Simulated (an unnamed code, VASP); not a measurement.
## Cross-check of ZnS between VASP and the unnamed code

Aim: how closely do two programs agree when they are given the same cell, functional and k mesh?

Program: the unnamed code. Level of theory: plane waves, with VASP 6.6.1 beside it; single point at LDA and dielectric response at LDA. Results are calculated unless marked as measured.

The database entry behind the starting cell differs from later determinations by our own check (about 0.1 % short), so it need not match the best structure at ambient conditions.

## (1) The starting structure

The structure is cubic, space group F-43m (No. 216). Conventional cell: a = 5.404 Å, b = 5.404 Å, c = 5.404 Å, α = 90.00°, β = 90.00°, γ = 90.00°. Zn has 4 S at 2.34 Å nearest. S has 4 Zn at 2.34 Å nearest. Farther neighbours and most contacts between anions are not listed.

## (2) the unnamed code: single point, LDA

The unnamed code runs on its default PAW (the set named soft_2) files.

A single point gives forces, pressure and levels at one fixed geometry, so differences don't come from the geometry; what else differs is listed under the comparison.

input.yaml reads:

```yaml
crystal:
  lattice:
    - [0.0, 2.702, 2.702]
    - [2.702, 0.0, 2.702]
    - [2.702, 2.702, 0.0]
  atoms:
    - { symbol: Zn, position: [0.75, 0.75, 0.75] }
    - { symbol: S, position: [0.0, 0.0, 0.0] }
hamiltonian:
  xc: lda
  pseudopotentials: { kind: paw }
kpoints:
  mp_grid: { grid: [8, 8, 8] }
scf:
  occupations: { method: gaussian, width: 0.01 }
  n_extra_bands: 4
output:
  forces: true
  stress: true
  eigenvalues: true
```

Launch:

```sh
> dft run input.yaml --threads 2 --pin off --max-ram 4608MiB --backend cpu --events-out ev --progress --plain --runs-dir out
```

Numbers of over 12 decimals in the logs are rounded to 6 here.

What it wrote:

```text
scf.n_extra_bands = 4 over 9 filled bands (N_el = 18.0): the run solves 13 bands
Engine: dft, x86_64-unknown-linux-gnu
Pseudopotentials: kind: paw
Pseudopotential: Zn, paw, valence charge 12, recommended cutoff 420 eV (normal), Zn.paw
Pseudopotential: S, paw, valence charge 6, recommended cutoff 420 eV (normal), S.paw
[... 4 lines left out ...]
Basis set: ecut = 420 eV, 749 PW (Γ)
Bands: 13, of which v1, the nominal top of the filled ones, is band 9 counted from 1 (8 counted from 0)
Symmetry: 24 space group operations
Space group: F-43m (ITA 216), of the structure as read, at distance tolerance 3.4e-5 Å
k-points: 29 of 512 (time reversal used)
Non-local potential: Zn, projectors of the file, l = 0: 2, l = 1: 2, l = 2: 3, l = 3: 1
Non-local potential: S, projectors of the file, l = 0: 2, l = 1: 2, l = 2: 2
PAW form: soft (Blöchl's): semilocal exchange-correlation on the pseudo side does not see the compensation charge
PAW frozen core: Zn, regenerated for the run's functional, and the local potential with it (the file was generated under x = pbe(κ = 0.804, μ = 0.219515), c = pbe(β = 0.066725))
PAW frozen core: S, regenerated for the run's functional, and the local potential with it (the file was generated under x = pbe(κ = 0.804, μ = 0.219515), c = pbe(β = 0.066725))
PAW one-centre angular grid: Zn, 590 points (default); XC on 64 Gauss nodes
PAW one-centre angular grid: S, 110 points (default); XC on 64 Gauss nodes
Initial density: superposition of atomic densities (neutral atoms: chi_scale 0, normalization atom), corrected by the library's trained network
Initial wavefunctions: pseudopotential atomic-orbital guess
Functional: x = slater, c = lda
SCF iter   1: F=—  HF=-4117.410881 eV  |F-HF|=—  |Δ(HF+E_count)|=         —  Δρ=7.16e-3  dr2=1.97e-2  ethr=1.77e-3  ⟨swp⟩=5.8  Hψ=2326  notcnv=0
preconditioner: auto → none  [insulator: Δε(μ)=1.784 eV  Ē_g=12.116 eV  σ=0.010 eV  W_gap=1.00  n_scr=14 (ndim 8)  ℏωp=25.1 eV  f_vac=0.026  D(μ)=0.00/eV (n_scr^D=0)  ε∞_Penn≈5.3]
SCF iter   2: F=—  HF=-4117.404816 eV  |F-HF|=—  |Δ(HF+E_count)|=   6.06e-3  Δρ=2.38e-3  dr2=1.06e-3  ethr=1.09e-4  ⟨swp⟩=3.0  Hψ=981  notcnv=0
SCF iter   3: F=—  HF=-4117.404518 eV  |F-HF|=—  |Δ(HF+E_count)|=   2.98e-4  Δρ=1.12e-3  dr2=2.31e-4  ethr=5.89e-6  ⟨swp⟩=3.0  Hψ=754  notcnv=0
SCF iter   4: F=—  HF=-4117.404481 eV  |F-HF|=—  |Δ(HF+E_count)|=   3.72e-5  Δρ=3.70e-4  dr2=3.51e-5  ethr=1.28e-6  ⟨swp⟩=2.0  Hψ=560  notcnv=0
SCF iter   5: F=—  HF=-4117.404461 eV  |F-HF|=—  |Δ(HF+E_count)|=   1.95e-5  Δρ=3.36e-5  dr2=4.94e-7  ethr=1.95e-7  ⟨swp⟩=2.0  Hψ=609  notcnv=0
SCF iter   6: F=-4117.404461 eV  HF=-4117.404461 eV  |F-HF|=1.85e-8  |Δ(HF+E_count)|=   1.67e-7  Δρ=9.78e-6  dr2=1.89e-8  ethr=5.56e-10  ⟨swp⟩=5.2  Hψ=1798  notcnv=0
SCF 1 converged in 6 iterations: F = -4117.404461 eV  dr2 = 1.89e-8
  greatest PAW one-centre occupation: 0.984 electrons in one spin orbital (limit 2), on the Zn atom at site 0 (counted from 0), in its partial waves of l = 2
SCF converged after 6 iterations
Free energy (F): -4117.404461 eV
Harris-Foulkes:  -4117.404461 eV  (|F-HF|=1.85e-8)
Internal energy: -4117.404461 eV  (E = F + TS)
E sigma→0 (E₀):  -4117.404461 eV
Fermi energy:    6.435745 eV
--- Per-component energies (eV) ---
  E_band       = -1.751949
  E_kinetic    = 238.578890
  E_local      = -2045.850636  (includes V_loc(G=0)·N_el)
  E_nonlocal   = 646.372560
  E_hartree    = 852.114770
  E_xc         = -231.595740
  E_vxc        = -141.054013  (∫ρ·V_xc dr)
  E_paw        = -2325.354991  (= ΣΔE_a)
  E_vpaw       = -404.032123  (= ΣTr[D̂ρ^β])
  E_aug_tail   = -0.000361  (compensation charges beyond the density's cutoff)
  E_ewald      = -1253.379294
  E_core_change = 1.710339  (= ΣΔE_core)
  E_smearing   = -0.000000  (= −TS)
  E_closure    = 0.000000  (closes the sum)
  Σ components = -4117.404461   (vs F -4117.404461, Δ=0.00e0)
--- Forces (eV/Å), atoms counted from 1 ---
  atom   1  Zn     0.00000000    -0.00000000    -0.00000000
  atom   2  S     -0.00000000     0.00000000    -0.00000000
  max |Σ_I F_I| component: 4.63e-17 eV/Å
--- Stress (GPa, compression-positive) ---
       -4.551332      -0.000000      -0.000000
        0.000000      -4.551332       0.000000
       -0.000000       0.000000      -4.551332
  P = ⅓ Tr σ = -4.5513 GPa (-45.513 kbar)
--- Band table (eV; the first three rows and the last of 29) ---
  k-point 0: bands = [... 5 lower, -0.4950, 5.5068, 5.5068, 5.5068, 7.3646, 11.7272, 11.7272, 11.7272]
  k-point 1: bands = [... 5 lower, -0.4968, 4.3399, 5.3566, 5.3566, 8.2237, 11.6166, 11.9815, 11.9815]
  k-point 2: bands = [... 5 lower, -0.4937, 2.5965, 5.0308, 5.0308, 8.7640, 12.2311, 12.3533, 12.3533]
  k-point 28: bands = [... 5 lower, -0.0850, 0.8286, 2.7056, 2.7344, 11.0254, 11.3975, 13.1640, 13.4962]
```

The job ended after 1.4 s (2 threads of Intel Xeon 6975P-C (Granite Rapids), shared host; peak memory 0.36 GiB; 1.8 s of CPU time).

The run ends at a pressure of -4.55 GPa.

## (3) VASP: single point, LDA

The same cell, functional (in two slightly different forms), mesh and smearing now go to VASP, with its own data sets and cutoff.

Lines of VASP's logs that name or quote its potential files are left out.

INCAR reads:

```
SYSTEM = ZnS
PREC = Accurate
ENCUT = 400
EDIFF = 1E-07
NELM = 100
ISMEAR = 0
SIGMA = 0.01
LREAL = .FALSE.
ALGO = Normal
GGA = CA
NBANDS = 15
LORBIT = 11
LWAVE = .FALSE.
LCHARG = .FALSE.
KPAR = 2
```

POSCAR reads:

```
ZnS
1.0
    0.0000000000      2.7020000000      2.7020000000
    2.7020000000      0.0000000000      2.7020000000
    2.7020000000      2.7020000000      0.0000000000
Zn S
1 1
Direct
    0.7500000000      0.7500000000      0.7500000000
    0.0000000000      0.0000000000      0.0000000000
```

KPOINTS reads:

```
Automatic mesh
0
Gamma
8 8 8
0 0 0
```

The projector-augmented-wave data sets are Zn and S (PBE family, release 64).

Launch:

```sh
> mpirun -np 2 vasp_std
```

What it wrote:

```text
[banner, memory and clock lines left out]
running    2 mpi-ranks, on    1 nodes
 distrk:  each k-point on    1 cores,    2 groups
 distr:  one band on    1 cores,    1 groups

 POSCAR found type information on POSCAR ZnS
 POSCAR found :  2 types and       2 ions
|                                                                             |
|               ----> ADVICE to this user running VASP <----                  |
|                                                                             |
|     You enforced a specific xc type in the INCAR file but a different       |
|     [... a line on the potential file left out ...]
|     I HOPE YOU KNOW WHAT YOU ARE DOING!                                     |
|                                                                             |

 LDA part: xc-table for (Slater(with rela. corr.)+CA(PZ))
 , standard interpolation
 POSCAR, INCAR and KPOINTS ok, starting setup
 FFT: planning ... GRIDC
 FFT: planning ... GRID_SOFT
 FFT: planning ... GRID
 WAVECAR not read
 entering main loop
       N       E                     dE             d eps       ncg     rms          rms(c)
DAV:   1     0.725071396090E+02    0.72507E+02   -0.73966E+03   870   0.118E+03
DAV:   2    -0.408164619156E+01   -0.76589E+02   -0.72499E+02   982   0.233E+02
DAV:   3    -0.859276209079E+01   -0.45111E+01   -0.44922E+01  1101   0.583E+01
[... 7 lines left out ...]
DAV:  11    -0.820406751463E+01    0.25459E-05   -0.31188E-05  1087   0.979E-02    0.724E-03
DAV:  12    -0.820406752587E+01   -0.11240E-07   -0.20714E-06  1354   0.291E-02    0.327E-03
DAV:  13    -0.820406745171E+01    0.74164E-07   -0.36082E-07  1024   0.636E-03
   1 F= -.82040675E+01 E0= -.82040675E+01  d E =-.169242E-17
```

OUTCAR, selected parts (step 3):

```text
ion  position               nearest neighbor table
   1  0.750  0.750  0.750-   2 2.34   2 2.34   2 2.34   2 2.34
   2  0.000  0.000  0.000-   1 2.34   1 2.34   1 2.34   1 2.34

  LATTYP: Found a face centered cubic cell.
 ALAT       =     5.4040000000

 Subroutine GETGRP returns: Found 24 space group operations
 (whereof 24 operations were pure point group operations)

The static configuration has the point symmetry T_d .

 Found     29 irreducible k-points:

   k-points           NKPTS =     29   k-points in BZ     NKDIM =     29   number of bands    NBANDS=     15

   dimension x,y,z NGX =    28 NGY =   28 NGZ =   28
   dimension x,y,z NGXF=    56 NGYF=   56 NGZF=   56

   ENCUT  =  400.0 eV  29.40 Ry    5.42 a.u.   6.23  6.23  6.23*2*pi/ulx,y,z

   NELECT =      18.0000    total number of electrons

 k-points in reciprocal lattice and weights: Automatic mesh
   0.00000000  0.00000000  0.00000000       0.002
   0.12500000  0.00000000  0.00000000       0.016
   0.25000000  0.00000000  0.00000000       0.016
   0.37500000  0.00000000  0.00000000       0.016
   0.50000000  0.00000000  0.00000000       0.008
   0.12500000  0.12500000  0.00000000       0.012
   0.25000000  0.12500000  0.00000000       0.047
   0.37500000  0.12500000  0.00000000       0.047
   0.50000000  0.12500000  0.00000000       0.047
[...]
-0.37500000  0.50000000  0.12500000       0.023
  -0.25000000  0.50000000  0.25000000       0.012

 average (electrostatic) potential at core
       1 -35.9384       2 -88.6896

 E-fermi :   1.9047

 k-point     1 :       0.0000    0.0000    0.0000
  band No.  band energies     occupation
    ...
      5      -4.1391      2.00000
      6      -4.1391      2.00000
      7       1.8494      2.00000
      8       1.8494      2.00000
      9       1.8494      2.00000
     10       3.7316      0.00000
     11       8.1147      0.00000
     12       8.1147      0.00000
     13       8.1147      0.00000
     14      13.3523      0.00000
    ...

 k-point     2 :       0.1250    0.0000    0.0000
  band No.  band energies     occupation
    ...
      5      -4.1408      2.00000
      6      -4.1408      2.00000
      7       0.6843      2.00000
      8       1.6987      2.00000
      9       1.6987      2.00000
     10       4.5880      0.00000
     11       8.0006      0.00000
     12       8.3713      0.00000
     13       8.3713      0.00000
     14      12.9924      0.00000
    ...

 k-point     3 :       0.2500    0.0000    0.0000
  band No.  band energies     occupation
    ...
      5      -4.1378      2.00000
      6      -4.1378      2.00000
      7      -1.0608      2.00000
      8       1.3720      2.00000
      9       1.3720      2.00000
     10       5.1288      0.00000
     11       8.6106      0.00000
     12       8.7452      0.00000
     13       8.7452      0.00000
     14      12.7696      0.00000
    ...

  Total       -1.0897170     -1.0897170     -1.0897170      0.0000000      0.0000000     -0.0000000
  in kB      -44.2525478    -44.2525478    -44.2525478      0.0000000      0.0000000     -0.0000000
  external PRESSURE =     -44.2525478 kB  Pullay stress =       0.0000000 kB

  energy-cutoff  :      400.00
  volume of cell :       39.45
      direct lattice vectors                 reciprocal lattice vectors
     0.000000000  2.702000000  2.702000000    -0.185048113  0.185048113  0.185048113
     2.702000000  0.000000000  2.702000000     0.185048113 -0.185048113  0.185048113
     2.702000000  2.702000000  0.000000000     0.185048113  0.185048113 -0.185048113

 POSITION                                       TOTAL-FORCE (eV/Angst)
 -----------------------------------------------------------------------------------
      4.05300      4.05300      4.05300         0.000000      0.000000      0.000000
      0.00000      0.00000      0.00000        -0.000000     -0.000000     -0.000000
 -----------------------------------------------------------------------------------
    total drift:                                0.000000      0.000000      0.000000

  FREE ENERGIE OF THE ION-ELECTRON SYSTEM (eV)
  ---------------------------------------------------
  free  energy   TOTEN  =        -8.2040674517 eV

  energy  without entropy=       -8.2040674517  energy(sigma->0) =       -8.20406745

 total charge
# of ion       s       p       d       tot
------------------------------------------
    1        0.537   0.489   9.803  10.830
    2        1.306   2.392   0.000   3.698
--------------------------------------------------
tot          1.843   2.881   9.803  14.528

[... 3 further parts left out ...]
```

The run ends at a pressure of -4.43 GPa.

## (4) Side by side

Known differences besides the potentials themselves: the two LDA forms differ slightly; the cutoff is 420 eV in the unnamed code and 400 eV in VASP; the unnamed code makes its cores anew for this functional, VASP keeps those of its PBE data sets; VASP's log shows a relativistic correction to its local exchange, the unnamed code's none. Total energies have different zeros and are not compared.

Both answers:

```tsv
quantity	unnamed code	VASP	difference
pressure (GPa)	-4.55	-4.43	-0.13
gap on the k mesh (eV)	1.858	1.882	-0.024
```

A gap on the mesh is an upper bound, since the band edges may lie between its points. The unnamed code's pressure holds a Pulay correction of 0.05 GPa; VASP's holds none.

## (5) VASP: dielectric response, LDA

The response to a field tests empty states and converges slowly with the mesh.

INCAR reads:

```
SYSTEM = ZnS
PREC = Accurate
ENCUT = 400
EDIFF = 1E-08
NELM = 100
ISMEAR = 0
SIGMA = 0.01
LREAL = .FALSE.
ALGO = Normal
GGA = CA
NBANDS = 15
LWAVE = .FALSE.
LCHARG = .FALSE.
KPAR = 2
LEPSILON = .TRUE.
```

POSCAR is that of step 3.

KPOINTS is that of step 3.

Launch:

```sh
> mpirun -np 2 vasp_std
```

What it wrote:

```text
[banner, memory and clock lines left out]
running    2 mpi-ranks, on    1 nodes
[...]
[... a notice as in an earlier step ...]

 LDA part: xc-table for (Slater(with rela. corr.)+CA(PZ))
 , standard interpolation
 POSCAR, INCAR and KPOINTS ok, starting setup
[...]
entering main loop
       N       E                     dE             d eps       ncg     rms          rms(c)
[... 12 cycles as in an earlier step ...]
DAV:  13    -0.820406745198E+01    0.73888E-07   -0.36378E-07  1191   0.636E-03    0.720E-04
DAV:  14    -0.820406745583E+01   -0.38451E-08   -0.34230E-08  1038   0.144E-03
   1 F= -.82040675E+01 E0= -.82040675E+01  d E =-.169696E-17
 Linear response reoptimize wavefunctions to high precision
DAV:   1    -0.820406745558E+01    0.25284E-09   -0.72502E-10   771   0.909E-04
DAV:   2    -0.820406745561E+01   -0.34333E-10   -0.41464E-10   547   0.158E-04
 Linear response G [H, r] |phi>, progress :
  Direction:   1
       N       E                     dE             d eps       ncg     rms
[...]
RMM:  11    -0.610219788790E+00   -0.35993E-07   -0.21949E-07  4519   0.162E-04    0.139E-05
RMM:  12    -0.610219038946E+00    0.74984E-06    0.22121E-07  2711   0.702E-05    0.338E-06
 change of polarisation eV/A/(eV/A) component  2 :     0.273     1.158     0.118
 dielectric tensor                  component  2 :     1.254     6.313     0.543
 Linear response to external field, progress :
  Direction:   3
       N       E                     dE             d eps       ncg     rms          rms(c)
RMM:   1    -0.594722076537E+00   -0.59472E+00   -0.24052E+00  3842   0.373E+00
RMM:   2    -0.631878590510E+00   -0.37157E-01   -0.14905E-02  5124   0.813E-01    0.138E+00
RMM:   3    -0.595052045136E+00    0.36827E-01   -0.26254E-02  4940   0.859E-01    0.721E-01
RMM:   4    -0.601688446629E+00   -0.66364E-02   -0.18870E-02  5044   0.725E-01    0.183E-01
[...]
RMM:  10    -0.610219408256E+00   -0.42729E-05   -0.12910E-07  4955   0.386E-04    0.153E-04
RMM:  11    -0.610219701765E+00   -0.29351E-06   -0.72546E-08  4524   0.163E-04    0.144E-05
RMM:  12    -0.610219716042E+00   -0.14277E-07   -0.46505E-08  2754   0.712E-05    0.329E-06
 change of polarisation eV/A/(eV/A) component  3 :     0.215     0.212     1.158
 dielectric tensor                  component  3 :     0.988     0.970     6.313
 Born effective charges drift removed
```

Hardware: 2 MPI ranks of AMD EPYC 7R43 (Zen 3), shared host.

Parts of OUTCAR (step 5):

```text
  Total       -1.0889791     -1.0889791     -1.0889791     -0.0000000      0.0000000      0.0000000
  in kB      -44.2225814    -44.2225814    -44.2225814     -0.0000000      0.0000000      0.0000000
  external PRESSURE =     -44.2225814 kB  Pullay stress =       0.0000000 kB

 MACROSCOPIC STATIC DIELECTRIC TENSOR (including local field effects in DFT)
 ------------------------------------------------------
           6.312832     0.000000     0.000000
           0.000000     6.312832    -0.000000
           0.000000     0.000000     6.312832
 ------------------------------------------------------

[... 3 parts as in an earlier step ...]
```

The dielectric response converges more slowly with the mesh than energies do, so tensor and charges may still move on a finer one.

## (6) the unnamed code: dielectric response, LDA

The same cell, functional (in two slightly different forms) and mesh now go to the unnamed code, which takes its cutoff from its data sets.

input.yaml, the sections that differ from step 2:

```yaml
scf:
  occupations: { method: fixed }
dielectric:
  method: response
# crystal, hamiltonian, kpoints: as in step 2
# output: removed
```

Launch:

```sh
> dft run input.yaml --threads 2 --pin off --max-ram 4608MiB --backend cpu --events-out ev --progress --plain --runs-dir out
```

What it wrote:

```text
[...]
Crystal: 2 atoms, lattice volume = 39.454 Å³
Basis set: ecut = 420 eV, 749 PW (Γ), exchange–correlation on 54×54×54 points (8 copies of the dense FFT grid, shifted against one another)
Bands: 13, of which v1, the nominal top of the filled ones, is band 9 counted from 1 (8 counted from 0)
Symmetry: 24 space group operations
k-points: 95 of 512 (irreducible under 4 space group operations, time reversal used)
[...]
site 0:
         1.98621   -0.00000    0.00000
         0.00000    1.98621    0.00000
        -0.00000    0.00000    1.98621
    site 1:
        -1.98621    0.00000   -0.00000
        -0.00000   -1.98621   -0.00000
         0.00000   -0.00000   -1.98621
  Z* charge neutrality: 4.668e-5 e pre-enforcement
  solved inside a basis spanned on kpoints, on 8×8×8 k-points, its susceptibility summed on 12×12×12: ε∞ is read to err by 1.7e-2, Z* by 1.2e-2 e (field_mesh: kpoints solves on kpoints); Z* is corrected for what the basis lacks
[key lines of the parts left out:]
SCF converged after 8 iterations
Free energy (F): -4117.404461 eV
Fermi energy:    5.506738 eV
```

Run time: 11 s. Hardware: 2 threads; peak memory 0.5 GiB; 21 s of CPU time.

## (7) Side by side

What differs besides the data sets and the points named for the pairs above, as far as they apply: VASP's response is taken on the typed mesh, the unnamed code refines its own for the field response alone. Total energies have different zeros and are not compared.

The two programs side by side:

```tsv
quantity	unnamed code	VASP	difference
ε∞ xx	6.23	6.31	-1.34 %
ε∞ yy	6.23	6.31	-1.34 %
ε∞ zz	6.23	6.31	-1.34 %
Born charge of Zn1 (mean of the diagonal) (e)	1.99	2.00	-0.02
Born charge of S2 (mean of the diagonal) (e)	-1.99	-2.00	+0.02
```

## (8) Summary of results

| Item | Value |
| --- | --- |
| difference in gap on the k mesh (single point, LDA) | -0.024 eV |
| difference in ε∞ xx (dielectric response, LDA) | -1.3 % |

In words: The difference in gap on the k mesh is -0.024 eV (single point, LDA), within the 0.08 eV picked in this series as the mark of a large difference. Such differences can come from data sets, numerical settings and the points named under the comparisons, not from the functional's error against experiment.

## Going back: too coarse a k mesh for the dielectric tensor

The dielectric tensor of VASP's dielectric run in step 5 comes from a 8×8×8 mesh. It converges far more slowly with the k mesh than the energy does, because the transitions with the least energy weigh most and often lie in a small part of the zone. VASP doesn't warn of that, so only denser meshes can show it.

The rerun has a denser mesh. Changes to INCAR:

```diff
-KPAR = 2
+KPAR = 8
```

KPOINTS:

```
Automatic mesh
0
Gamma
16 16 16
0 0 0
```

KPAR shares the k points among the ranks. Before and after:

| run | k mesh | ε∞ xx | Born charge xx of the first Zn (e) | Born charge xx of the first S (e) |
| --- | --- | --- | --- | --- |
| first run | 8×8×8 | 6.313 | 2.004 | -2.004 |
| the same again | 8×8×8 | 6.313 | 2.004 | -2.004 |
| test | 12×12×12 | 6.180 | 1.991 | -1.991 |
| rerun | 16×16×16 | 6.168 | 1.991 | -1.991 |

The last step of the series changes these results by at most 0.012 in ε∞ and 0.001 e, which is about how well the rerun is converged in this setting. The first run was on 2 MPI ranks of AMD EPYC 7R43 (Zen 3), shared host. The new runs used another build of VASP 6.6.1, on 8 MPI ranks of AMD EPYC (Zen 4) in a virtual machine, shared host.

ε∞ xx goes from 6.313 to 6.168 (-2.3 %). The new values replace the first ones. The other numbers above are still those of the first settings.

Beside the unnamed code, whose run is unchanged and keeps its own mesh (differences are the unnamed code less VASP):

| quantity | unnamed code | VASP, first | VASP, rerun | difference, first | difference, rerun |
| --- | --- | --- | --- | --- | --- |
| ε∞ xx | 6.228 | 6.313 | 6.168 | -0.085 | +0.060 |
| mean Born charge of the first Zn (e) | 1.986 | 2.004 | 1.991 | -0.018 | -0.004 |
| mean Born charge of the first S (e) | -1.986 | -2.004 | -1.991 | +0.018 | +0.004 |

The rerun lies closer to the unnamed code in every row, so VASP's set-up was at least part of the first difference there.

[Lines on the potential files, build, host, timing and source positions are cut from VASP's logs without a mark.]

[Logs are printed without paths, hosts, clocks, repeated set-up lines and the standing remarks that a program may print on its own settings, such as how far it seeks lower states.]

[Hosts, paths, dates, database ids (printed as entryN), source tags and the programs' standing remarks are cut or masked in the printed files.]
